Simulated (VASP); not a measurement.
**W2Sb: what the functional does**

The database cell, near which the relaxations start:

The structure is cubic, space group Fm-3m (No. 225). Conventional cell: a = 6.266 Å, b = 6.266 Å, c = 6.266 Å, α = 90.00°, β = 90.00°, γ = 90.00°. Around Sb (site symmetry m-3m) lie 8 W at 2.71 Å. W (site symmetry -43m) has 4 Sb at 2.71 Å as nearest neighbours.

The cell comes from a database or a generator and needn't be the stable form of this composition.

Kept alike: task relaxation of cell and atoms; k mesh 7 × 7 × 7; occupations fermi-dirac, width 0.05 eV; no spin polarisation. Program: VASP, its own potentials, cutoff 600 eV. The mesh is that of the run's cell of 3 atoms. No spin-orbit coupling.

| functional | relaxed volume (Å³/atom) |
| --- | --- |
| AM05 | 19.81 |
| BLYP | 21.55 |
| LDA | 19.58 |
| PBE | 20.53 |
| PBEsol | 19.92 |
| PW91 | 20.63 |
| RPBE | 20.83 |
| optB88-vdW | 20.59 |
| rev-vdW-DF2 | 20.29 |
| revPBE | 20.74 |
| vdW-DF-cx | 20.05 |

Potentials were made for PBE, for LDA in the LDA run.

The relaxed volume runs from 19.58 (LDA) to 21.55 Å³/atom (BLYP).

Timing: 11 timed runs behind this (inputs of 3 atoms) took 33 s to 3.6 min of wall time each (median 56 s), on one MPI rank of Intel Xeon 6975P-C (Granite Rapids). Among them: PBE cell relaxation, 33 s; rev-vdW-DF2 cell relaxation, 3.6 min. Each time covers all that its run computed. The hosts were shared with other jobs, which can slow a run.

A second look at the settings:

The output of some of the VASP runs behind these results holds a warning:

```
Your highest band is occupied at some k-points! Unless you are
performing a calculation for an insulator or semiconductor, without
unoccupied bands, you have included TOO FEW BANDS!! Please increase
the parameter NBANDS in file INCAR to ensure that the highest band
is unoccupied at all k-points. It is always recommended to include
a few unoccupied bands to accelerate the convergence of
molecular-dynamics runs (even for insulators or semiconductors),
since the presence of unoccupied bands improves wavefunction
prediction and helps to suppress 'band-crossings'.
```

With so few bands the highest one wasn't always empty. A run without an empty band can't tell whether further states should be occupied, and if they should, its results are off.

The runs in the next table were repeated with the change shown and all else as before. The warning no longer appears. No other runs are compared here.

| run | change | quantity | first run | second run |
| --- | --- | --- | --- | --- |
| SbW2, AM05, 7×7×7 mesh | NBANDS default → 28 | relaxed volume per atom (Å³) | 19.81 | 19.80 |
| SbW2, LDA, 7×7×7 mesh | NBANDS default → 28 | relaxed volume per atom (Å³) | 19.58 | 19.59 |
| SbW2, PBEsol, 7×7×7 mesh | NBANDS default → 28 | relaxed volume per atom (Å³) | 19.92 | 19.92 |
| SbW2, BLYP, 7×7×7 mesh | NBANDS default → 28 | relaxed volume per atom (Å³) | 21.55 | 21.55 |
| SbW2, vdW-DF-cx, 7×7×7 mesh | NBANDS default → 28 | relaxed volume per atom (Å³) | 20.05 | 20.05 |
| SbW2, rev-vdW-DF2, 7×7×7 mesh | NBANDS default → 28 | relaxed volume per atom (Å³) | 20.29 | 20.29 |
| SbW2, PBE, 7×7×7 mesh | NBANDS default → 28 | relaxed volume per atom (Å³) | 20.53 | 20.53 |
| SbW2, revPBE, 7×7×7 mesh | NBANDS default → 28 | relaxed volume per atom (Å³) | 20.74 | 20.74 |

The values in the table hardly move, which could only be known by checking.

All runs used VASP 6.6.1, the later ones in a build with local bug fixes. The second runs took 66 s to 18 min each on one core of an Intel Xeon, on a shared host.

The runs were launched with `mpirun -np 1 vasp_std > vasp.out`.
